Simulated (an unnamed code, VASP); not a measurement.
**Ge in two plane-wave programs**

Wanted: the spread between two codes on one cell, functional and k mesh. Of the first pair: The structure shown is the start of the unnamed-code relaxation below; VASP solves that cell, so the two are compared at the walk's first step.

Calculated with the unnamed code; plane waves, with VASP 6.6.1 beside it; PBE.

### 1. The structure

The cell holds 2 atoms: 2 Ge. Cell: a = 4.050 Å, b = 4.050 Å, c = 25.160 Å, α = 90.0°, β = 90.0°, γ = 120.0°. Vacuum lies along c. The height across the vacuum is the one that the program set for its solve, not the one typed.

### 2. The unnamed code: relaxation, PBE

The unnamed code runs on its PAW soft_1 files.

The two programs are compared at the cell with which this relaxation starts, whose forces are those of its first step.

File input.yaml:

```yaml
crystal:
  lattice:
    - [4.05, 0.0, 0.0]
    - [-2.025, 3.5074, 0.0]
    - [0.0, 0.0, 20.0]
  atoms:
    - { symbol: Ge, position: [0.333333, 0.666667, 0.517] }
    - { symbol: Ge, position: [0.666667, 0.333333, 0.483] }
  periodic: [true, true, false]
kpoints:
  mp_grid: { grid: [12, 12, 1] }
hamiltonian:
  xc: pbe
  pseudopotentials: { kind: paw, paw: { folder: soft_1 } }
scf:
  occupations: { method: gaussian, width: 0.1 }
output:
  forces: true
  stress: true
  eigenvalues: true
  write_density: true
  write_potential: true
  elf: true
  volumetric_format: npy
relax:
  adjacent_minimum: "off"
  f_tol: 0.005
  max_steps: 80
  cell: { stress_2d_tol: 0.02 }
```

Command:

```console
> dft run input.yaml --threads 4 --pin off --max-ram 16384MiB --backend cpu --events-out ev --progress --plain --runs-dir out
```

Numbers of over 12 decimals in the logs are rounded to 6 here.

Log:

```text
Warning: crystal.periodic: the lattice vector that does not repeat stood 0.000° off the slab's normal, 20.000 Å along it as the deck builds it. The run solves the slab on a vector along the normal, 25.160 Å long, with every atom where it was (on the deck's vector they left 19.32 Å outside them, and the widest stretch free of ions among them is 0.68 Å). A fractional position that the run reports is one of the run's ce [...]
Warning: the atoms were moved onto the symmetric positions of the space group found under crystal.symmetry.tolerance 1.0e-5 (fractional; no operation is sought that the atoms, as they stand in a round, miss by more than twice it, and no atom is moved by as much as it), and the run uses the moved positions. Before a round's move an operation carried an atom to 4.05e-6 Å from where it should land, the largest such dist [...]
[...]
SCF iter   3: F=—  HF=-8589.024833 eV  |F-HF|=—  |Δ(HF+E_count)|=   1.45e-2  Δρ=6.23e-4  dr2=1.87e-3  ethr=1.47e-4  ⟨swp⟩=3.8  Hψ=830  notcnv=0
SCF iter   4: F=—  HF=-8589.024183 eV  |F-HF|=—  |Δ(HF+E_count)|=   6.49e-4  Δρ=7.80e-5  dr2=2.13e-5  ethr=6.67e-6  ⟨swp⟩=3.2  Hψ=672  notcnv=0
SCF iter   5: F=—  HF=-8589.024191 eV  |F-HF|=—  |Δ(HF+E_count)|=   7.90e-6  Δρ=2.98e-5  dr2=2.65e-6  ethr=7.59e-8  ⟨swp⟩=3.2  Hψ=832  notcnv=0
SCF iter   6: F=—  HF=-8589.024189 eV  |F-HF|=—  |Δ(HF+E_count)|=   2.66e-6  Δρ=6.94e-6  dr2=1.46e-7  ethr=9.47e-9  ⟨swp⟩=2.4  Hψ=656  notcnv=0
SCF iter   7: F=-8589.024189 eV  HF=-8589.024189 eV  |F-HF|=4.10e-8  |Δ(HF+E_count)|=   2.42e-7  Δρ=1.51e-6  dr2=7.97e-9  ethr=3.57e-10  ⟨swp⟩=16.8  Hψ=3112  notcnv=0
SCF 1 converged in 7 iterations: F = -8589.024189 eV  dr2 = 7.97e-9
  greatest PAW one-centre occupation: 0.998 electrons in one spin orbital (limit 2), on the Ge atom at site 1 (counted from 0), in its partial waves of l = 2
relax step   1: F+E_penalty+E_count = -8589.02418901 eV  Δ(F+E_penalty+E_count) = +0.000e0 eV  max|allowed force component| = 1.288e-2 eV/Å  Δτ_max = 0.0000 Å  P = -0.110 N/m  Ω = 357.397 Å³  fix = [c, alpha, beta]  reactions: c -0.000 N/m  (7 SCF iters, dr2 threshold 1.00e-7 eV, accepted)
[...]
relax step   2: F+E_penalty+E_count = -8589.02432812 eV  Δ(F+E_penalty+E_count) = -1.391e-4 eV  max|allowed force component| = 7.499e-3 eV/Å  Δτ_max = 0.0002 Å  P = -0.052 N/m  Ω = 356.783 Å³  energy of the carried Pulay correction = +1.274e-5 eV  fix = [c, alpha, beta]  reactions: c -0.000 N/m  (4 SCF iters, dr2 threshold 2.63e-8 eV, accepted)
[...]
relax step   3: F+E_penalty+E_count = -8589.02437591 eV  Δ(F+E_penalty+E_count) = -4.779e-5 eV  max|allowed force component| = 1.107e-3 eV/Å  Δτ_max = 0.0007 Å  P = +0.000 N/m  Ω = 356.270 Å³  energy of the carried Pulay correction = +2.339e-5 eV  fix = [c, alpha, beta]  reactions: c +0.000 N/m  (4 SCF iters, dr2 threshold 5.84e-9 eV, accepted)
[...]
relax step   4: F+E_penalty+E_count = -8589.02435271 eV  Δ(F+E_penalty+E_count) = +2.320e-5 eV  max|allowed force component| = 1.112e-3 eV/Å  Δτ_max = 0.0000 Å  P = +0.000 N/m  Ω = 356.270 Å³  fix = [c, alpha, beta]  reactions: c +0.000 N/m  stress off target by 9.50e-5 N/m on what of the cell is left free  SCF on the basis re-selected at this cell (its energy is not comparable with the rows above)  (6 SCF iters)
basis re-selected at this cell: Δ(F+E_penalty+E_count) = +2.320e-5 eV, ΔP = -0.000 N/m vs the last step (what re-selecting the basis moved, of the pressure what is left beyond the Pulay correction that the steps carried, after the strain that the cell walked since its last selection, with what the two solves' SCF thresholds leave and, on support functions, any second-order correction that the steps lacked; it is no m [...]
SCF converged after 6 iterations
Free energy (F): -8589.024353 eV
Harris-Foulkes:  -8589.024353 eV  (|F-HF|=3.64e-11)
Internal energy: -8589.022786 eV  (E = F + TS)
E sigma→0 (E₀):  -8589.023569 eV
Entropy (-TS):   -0.001567 eV (-0.784 meV/atom)
Fermi energy:    -4.467826 eV
--- Per-component energies (eV) ---
  E_band       = -652.117207
  E_kinetic    = 182.802620
  E_local      = -32553.988485  (includes V_loc(G=0)·N_el)
  E_nonlocal   = 431.899132
  E_hartree    = 15995.394530
  E_xc         = -141.945469
  E_vxc        = -128.058106  (∫ρ·V_xc dr)
  E_paw        = -4022.480824  (= ΣΔE_a)
  E_vpaw       = -575.561443  (= ΣTr[D̂ρ^β])
  E_aug_tail   = 0.000031  (compensation charges beyond the density's cutoff)
  E_ewald      = 11519.295680
  E_smearing   = -0.001567  (= −TS)
  E_closure    = -0.000000  (closes the sum)
  Σ components = -8589.024353   (vs F -8589.024353, Δ=0.00e0)
--- Forces (eV/Å), atoms counted from 1 ---
  atom   1  Ge     0.00000000    -0.00000000     0.00111175
  atom   2  Ge    -0.00000000     0.00000000    -0.00111175
  max |Σ_I F_I| component: 0.00e0 eV/Å
--- 2D stress c σ (N/m, compression-positive) ---
        0.000095      -0.000000       0.000000
       -0.000000       0.000095       0.000000
        0.000000       0.000000       0.000000
  P = ½ c Tr σ = 0.0001 N/m
--- Band table (eV; the first three rows and the last of 19) ---
  k-point 0: bands = ["-28.9839", "-28.9839", "-28.9365", "-28.9365", "-28.9348", "-28.8647", "-28.7558", "-28.7558", "-28.7213", "-28.7213", "-15.7273", "-7.9866", "-4.9503", "-4.9503", "-4.0031", "-2.1447", "-0.6155", "-0.6155"]
  k-point 1: bands = ["-28.9879", "-28.9868", "-28.9450", "-28.9324", "-28.9236", "-28.8605", "-28.7642", "-28.7641", "-28.7158", "-28.7132", "-15.6517", "-8.0479", "-5.8117", "-5.1074", "-3.1324", "-2.1099", "-0.7121", "-0.3277"]
  k-point 2: bands = ["-28.9956", "-28.9929", "-28.9538", "-28.9236", "-28.9110", "-28.8489", "-28.7799", "-28.7790", "-28.7076", "-28.6987", "-15.4267", "-8.4622", "-6.5456", "-5.4690", "-2.5203", "-2.0510", "-0.4574", "0.1009"]
  k-point 18: bands = ["-29.0287", "-28.9903", "-28.9903", "-28.8963", "-28.8348", "-28.8348", "-28.8316", "-28.7702", "-28.7702", "-28.6317", "-12.7026", "-12.7026", "-8.1880", "-4.4678", "-4.4678", "-0.0525", "1.7385", "1.7385"]
--- Relaxed structure (3 steps of the walk, 3 accepted, 1 SCFs on fresh bases) ---
  F+E_penalty+E_count = -8589.02435271 eV   max|allowed force component| = 1.112e-3 eV/Å   (the final SCF, on the basis selected at the relaxed cell)
  cell:  # Å, volume = 356.2696 Å³
    - [4.043605, 0.0, 0]
    - [-2.021803, 3.501865, 0]
    - [0, 0, 25.160000]
  atoms:
    - { symbol: Ge, position: [0.333333, 0.666667, 0.410936] }
    - { symbol: Ge, position: [0.666667, 0.333333, 0.383977] }
```

Run time: 8.8 s. Hardware: 4 threads of Arm Neoverse V2, shared host; peak memory 0.68 GiB.

Reading the cycles: dr2 is the Hartree energy of the density residual (eV), the measure of convergence; HF is the Harris–Foulkes estimate of the energy, which meets the free energy F at convergence.

### 3. VASP: single point, PBE, start cell, pair 1

The same cell, functional, mesh and smearing now go to VASP, with its own data sets.

Lines of VASP's logs that name or quote its potential files are left out.

File INCAR:

```
SYSTEM = Ge
PREC = Accurate
ENCUT = 410
EDIFF = 1E-06
NELM = 120
ISMEAR = 0
SIGMA = 0.1
LREAL = .FALSE.
ALGO = Normal
GGA = PE
NBANDS = 20
LORBIT = 11
LWAVE = .FALSE.
LCHARG = .FALSE.
ISIF = 2
LDIPOL = .TRUE.
IDIPOL = 3
DIPOL = 0.5 0.5 0.397
LVHAR = .TRUE.
LASPH = .TRUE.
GGA_COMPAT = .FALSE.
NELMDL = -8
KPAR = 2
```

File POSCAR:

```
Ge
1.0
    4.0499980000      0.0000000000      0.0000000000
   -2.0249990000      3.5074010000      0.0000000000
    0.0000000000      0.0000000000     25.1600000000
Ge
2
Direct
    0.3333334284      0.6666668567      0.4109697933
    0.6666667142      0.3333334284      0.3839427663
```

File KPOINTS:

```
Automatic mesh
0
Gamma
12 12 1
0 0 0
```

The projector-augmented-wave data sets are Ge_d (PBE family, release 64).

Command:

```console
> mpirun -np 2 vasp_std
```

Log:

```text
[banner, memory and clock lines left out]
running    2 mpi-ranks, on    1 nodes
 distrk:  each k-point on    1 cores,    2 groups
 distr:  one band on    1 cores,    1 groups

 POSCAR found type information on POSCAR Ge
 POSCAR found :  1 types and       2 ions
 LDA part: xc-table for (Slater+PW92), standard interpolation
 POSCAR, INCAR and KPOINTS ok, starting setup
 FFT: planning ... GRIDC
 FFT: planning ... GRID_SOFT
 FFT: planning ... GRID
 WAVECAR not read
 entering main loop
       N       E                     dE             d eps       ncg     rms          rms(c)
DAV:   1     0.146183217698E+03    0.14618E+03   -0.13102E+04   912   0.124E+03
DAV:   2     0.659007812282E+01   -0.13959E+03   -0.13658E+03  1064   0.250E+02
DAV:   3    -0.755397539045E+01   -0.14144E+02   -0.14111E+02   936   0.106E+02
DAV:   4    -0.820092708393E+01   -0.64695E+00   -0.64638E+00   980   0.260E+01
DAV:   5    -0.823333493855E+01   -0.32408E-01   -0.32407E-01  1060   0.540E+00
DAV:   6    -0.823440005530E+01   -0.10651E-02   -0.10651E-02  1084   0.819E-01
DAV:   7    -0.823443118421E+01   -0.31129E-04   -0.31128E-04  1080   0.131E-01
DAV:   8    -0.823443231413E+01   -0.11299E-05   -0.11302E-05  1044   0.256E-02    0.282E+00
DAV:   9    -0.814118555136E+01    0.93247E-01   -0.43766E-02  1084   0.285E+00    0.167E+00
DAV:  10    -0.807868744266E+01    0.62498E-01   -0.13875E-01  1012   0.412E+00    0.170E-01
DAV:  11    -0.807829156330E+01    0.39588E-03   -0.18946E-02   896   0.177E+00    0.873E-02
DAV:  12    -0.807740253573E+01    0.88903E-03   -0.15093E-03  1092   0.397E-01    0.498E-02
DAV:  13    -0.807700115949E+01    0.40138E-03   -0.36839E-04   884   0.114E-01    0.211E-02
DAV:  14    -0.807680914276E+01    0.19202E-03   -0.13145E-04   936   0.668E-02    0.162E-02
DAV:  15    -0.807714028846E+01   -0.33115E-03   -0.18366E-04   844   0.507E-02    0.625E-03
DAV:  16    -0.807735051332E+01   -0.21022E-03   -0.35363E-05   908   0.400E-02    0.469E-03
DAV:  17    -0.807763211189E+01   -0.28160E-03   -0.19851E-05   732   0.133E-02    0.413E-03
DAV:  18    -0.807770048809E+01   -0.68376E-04   -0.25252E-06   784   0.130E-02    0.202E-03
DAV:  19    -0.807779688623E+01   -0.96398E-04   -0.80713E-06   716   0.167E-02    0.213E-03
DAV:  20    -0.807780087187E+01   -0.39856E-05   -0.43722E-07   812   0.113E-02    0.841E-04
DAV:  21    -0.807781390586E+01   -0.13034E-04   -0.57592E-07   700   0.418E-03    0.364E-04
DAV:  22    -0.807781738940E+01   -0.34835E-05   -0.99210E-08   776   0.193E-03    0.245E-04
DAV:  23    -0.807781903999E+01   -0.16506E-05   -0.41105E-08   688   0.982E-04    0.172E-04
DAV:  24    -0.807781921644E+01   -0.17645E-06   -0.72925E-09   652   0.130E-03
   1 F= -.80778192E+01 E0= -.80770356E+01  d E =-.156719E-02
```

Parts of OUTCAR (step 3):

```text
ion  position               nearest neighbor table
   1  0.333  0.667  0.411-   2 2.44   2 2.44   2 2.44
   2  0.667  0.333  0.384-   1 2.44   1 2.44   1 2.44

  LATTYP: Found a hexagonal cell.
 ALAT       =     4.0499980000
 C/A-ratio  =     6.2123487468

 Subroutine GETGRP returns: Found 12 space group operations
 (whereof  6 operations were pure point group operations)

The static configuration has the point symmetry C_3v.
 The point group associated with its full space group is D_3d.

 Found     19 irreducible k-points:

   k-points           NKPTS =     19   k-points in BZ     NKDIM =     19   number of bands    NBANDS=     20

   dimension x,y,z NGX =    28 NGY =   28 NGZ =  168
   dimension x,y,z NGXF=    56 NGYF=   56 NGZF=  336

   ENCUT  =  410.0 eV  30.13 Ry    5.49 a.u.   6.69  6.69 41.54*2*pi/ulx,y,z

   NELECT =      28.0000    total number of electrons

 k-points in reciprocal lattice and weights: Automatic mesh
   0.00000000  0.00000000  0.00000000       0.007
   0.08333333 -0.00000000  0.00000000       0.042
   0.16666667 -0.00000000  0.00000000       0.042
   0.25000000  0.00000000  0.00000000       0.042
   0.33333333  0.00000000  0.00000000       0.042
   0.41666667  0.00000000  0.00000000       0.042
   0.50000000  0.00000000  0.00000000       0.021
   0.08333333  0.08333333  0.00000000       0.042
   0.16666667  0.08333333  0.00000000       0.083
[...]
0.33333333  0.25000000  0.00000000       0.083
   0.33333333  0.33333333  0.00000000       0.014

 dipolmoment           0.000000      0.000000      0.000002 electrons x Angstroem

 average (electrostatic) potential at core
       1 -82.3648       2 -82.3648

 E-fermi :  -3.3060

 k-point     1 :       0.0000    0.0000    0.0000
  band No.  band energies     occupation
    ...
     10     -27.5616      2.00000
     11     -14.5473      2.00000
     12      -6.8215      2.00000
     13      -3.7951      2.00000
     14      -3.7951      2.00000
     15      -2.8735      0.00000
     16      -0.9836      0.00000
     17       0.5393      0.00000
     18       0.5393      0.00000
     19       0.9367      0.00000
    ...

 k-point     2 :       0.0833   -0.0000    0.0000
  band No.  band energies     occupation
    ...
     10     -27.5535      2.00000
     11     -14.4720      2.00000
     12      -6.8858      2.00000
     13      -4.6550      2.00000
     14      -3.9510      2.00000
     15      -1.9997      0.00000
     16      -0.9496      0.00000
     17       0.4418      0.00000
     18       0.8257      0.00000
     19       1.0202      0.00000
    ...

 k-point     3 :       0.1667   -0.0000    0.0000
  band No.  band energies     occupation
    ...
     10     -27.5391      2.00000
     11     -14.2479      2.00000
     12      -7.3074      2.00000
     13      -5.3775      2.00000
     14      -4.3103      2.00000
     15      -1.3798      0.00000
     16      -0.8937      0.00000
     17       0.6884      0.00000
     18       1.2658      0.00000
     19       1.4658      0.00000
    ...

  Total       -0.2220352     -0.2220352     -0.1231788      0.0000000      0.0000000      0.0000000
  in kB       -0.9953633     -0.9953632     -0.5521990      0.0000000      0.0000000      0.0000000
  external PRESSURE =      -0.8476418 kB  Pullay stress =       0.0000000 kB

  energy-cutoff  :      410.00
  volume of cell :      357.40
      direct lattice vectors                 reciprocal lattice vectors
     4.049998000  0.000000000  0.000000000     0.246913702  0.142555699  0.000000000
    -2.024999000  3.507401000  0.000000000     0.000000000  0.285111397  0.000000000
     0.000000000  0.000000000 25.160000000     0.000000000  0.000000000  0.039745628

 POSITION                                       TOTAL-FORCE (eV/Angst)
 -----------------------------------------------------------------------------------
      0.00000      2.33827     10.34000        -0.000000     -0.000000     -0.013814
      2.02500      1.16913      9.66000         0.000000      0.000000      0.013814
 -----------------------------------------------------------------------------------
    total drift:                               -0.000000     -0.000468      0.000294

  FREE ENERGIE OF THE ION-ELECTRON SYSTEM (eV)
  ---------------------------------------------------
  free  energy   TOTEN  =        -8.0778192164 eV

  energy  without entropy=       -8.0762520231  energy(sigma->0) =       -8.07703562

 vacuum level on the upper side and lower side of the slab         1.163         1.163

 total charge
# of ion       s       p       d       tot
------------------------------------------
    1        1.182   1.131  10.004  12.317
    2        1.182   1.131  10.004  12.317
--------------------------------------------------
tot          2.365   2.262  20.007  24.634

[... 3 further parts left out ...]
```

The run ends at a pressure of -0.08 GPa, with forces up to 0.014 eV/Å.

### 4. Differences

Known differences besides the potentials themselves: the unnamed code cuts the interaction across the vacuum, VASP repeats the sheet with a dipole correction (LDIPOL); the unnamed code takes its cutoff from its data sets, VASP runs at 410 eV. Total energies have different zeros and are not compared.

Where the cell holds vacuum, a pressure given here is an average over it and none of the material.

### 5. The unnamed code: relaxation, PBE

This run makes the geometry at which the two programs are then compared.

The structure compared here is the end of the unnamed-code relaxation.

This is the run of step 2 again, met here at its other cell.

### 6. VASP: single point, PBE, relaxed cell, pair 2

The same cell, functional, mesh and smearing now go to VASP, with its own data sets.

INCAR is that of step 3.

File POSCAR:

```
Ge
1.0
    4.0436052756      0.0000000000      0.0000000000
   -2.0218026378      3.5018648916      0.0000000000
    0.0000000000      0.0000000000     25.1600000000
Ge
2
Direct
    0.3333333333      0.6666666667      0.4109359231
    0.6666666667      0.3333333333      0.3839766365
```

KPOINTS is that of step 3.

Command:

```console
> mpirun -np 2 vasp_std
```

Log:

```text
[... set-up lines as in an earlier step ...]
 entering main loop
       N       E                     dE             d eps       ncg     rms          rms(c)
DAV:   1     0.148251935521E+03    0.14825E+03   -0.13080E+04   912   0.126E+03
DAV:   2     0.799993921522E+01   -0.14025E+03   -0.13686E+03  1000   0.255E+02
DAV:   3    -0.753782125041E+01   -0.15538E+02   -0.15493E+02   968   0.107E+02
DAV:   4    -0.819858158267E+01   -0.66076E+00   -0.66018E+00   952   0.265E+01
[...]
DAV:  22    -0.807801319430E+01   -0.35713E-05   -0.10354E-07   776   0.194E-03    0.252E-04
DAV:  23    -0.807801483717E+01   -0.16429E-05   -0.41097E-08   684   0.958E-04    0.160E-04
DAV:  24    -0.807801501569E+01   -0.17852E-06   -0.71672E-09   664   0.127E-03
   1 F= -.80780150E+01 E0= -.80772314E+01  d E =-.156719E-02
```

From OUTCAR (step 6):

```text
  Total       -0.1246461     -0.1246461     -0.1134496     -0.0000000      0.0000000     -0.0000000
  in kB       -0.5605449     -0.5605449     -0.5101931     -0.0000000      0.0000000     -0.0000000
  external PRESSURE =      -0.5437610 kB  Pullay stress =       0.0000000 kB

 POSITION                                       TOTAL-FORCE (eV/Angst)
 -----------------------------------------------------------------------------------
     -0.00000      2.33458     10.33915         0.000000     -0.000000      0.000250
      2.02180      1.16729      9.66085        -0.000000      0.000000     -0.000250
 -----------------------------------------------------------------------------------
    total drift:                               -0.000000      0.000000      0.000144

  FREE ENERGIE OF THE ION-ELECTRON SYSTEM (eV)
  ---------------------------------------------------
  free  energy   TOTEN  =        -8.0780150157 eV

  energy  without entropy=       -8.0764478224  energy(sigma->0) =       -8.07723142

[... 1 part as in an earlier step ...]

[... 2 further parts left out ...]
[key lines of the parts left out:]
E-fermi :  -3.3013
```

The run ends at a pressure of -0.05 GPa, with forces up to 2.5e-4 eV/Å.

### 7. Differences

Where the cell holds vacuum, a pressure given here is an average over it and none of the material.

[end of part 1 of 2]

[Lines on the potential files, build, host, timing and source positions are cut from VASP's logs without a mark.]

[Logs are printed without paths, hosts, clocks, repeated set-up lines and the standing remarks that a program may print on its own settings, such as how far it seeks lower states.]

[Hosts, paths, dates, database ids (printed as entryN), source tags and the programs' standing remarks are cut or masked in the printed files.]

[VASP runs that did not converge can be left out without a line of their own.]
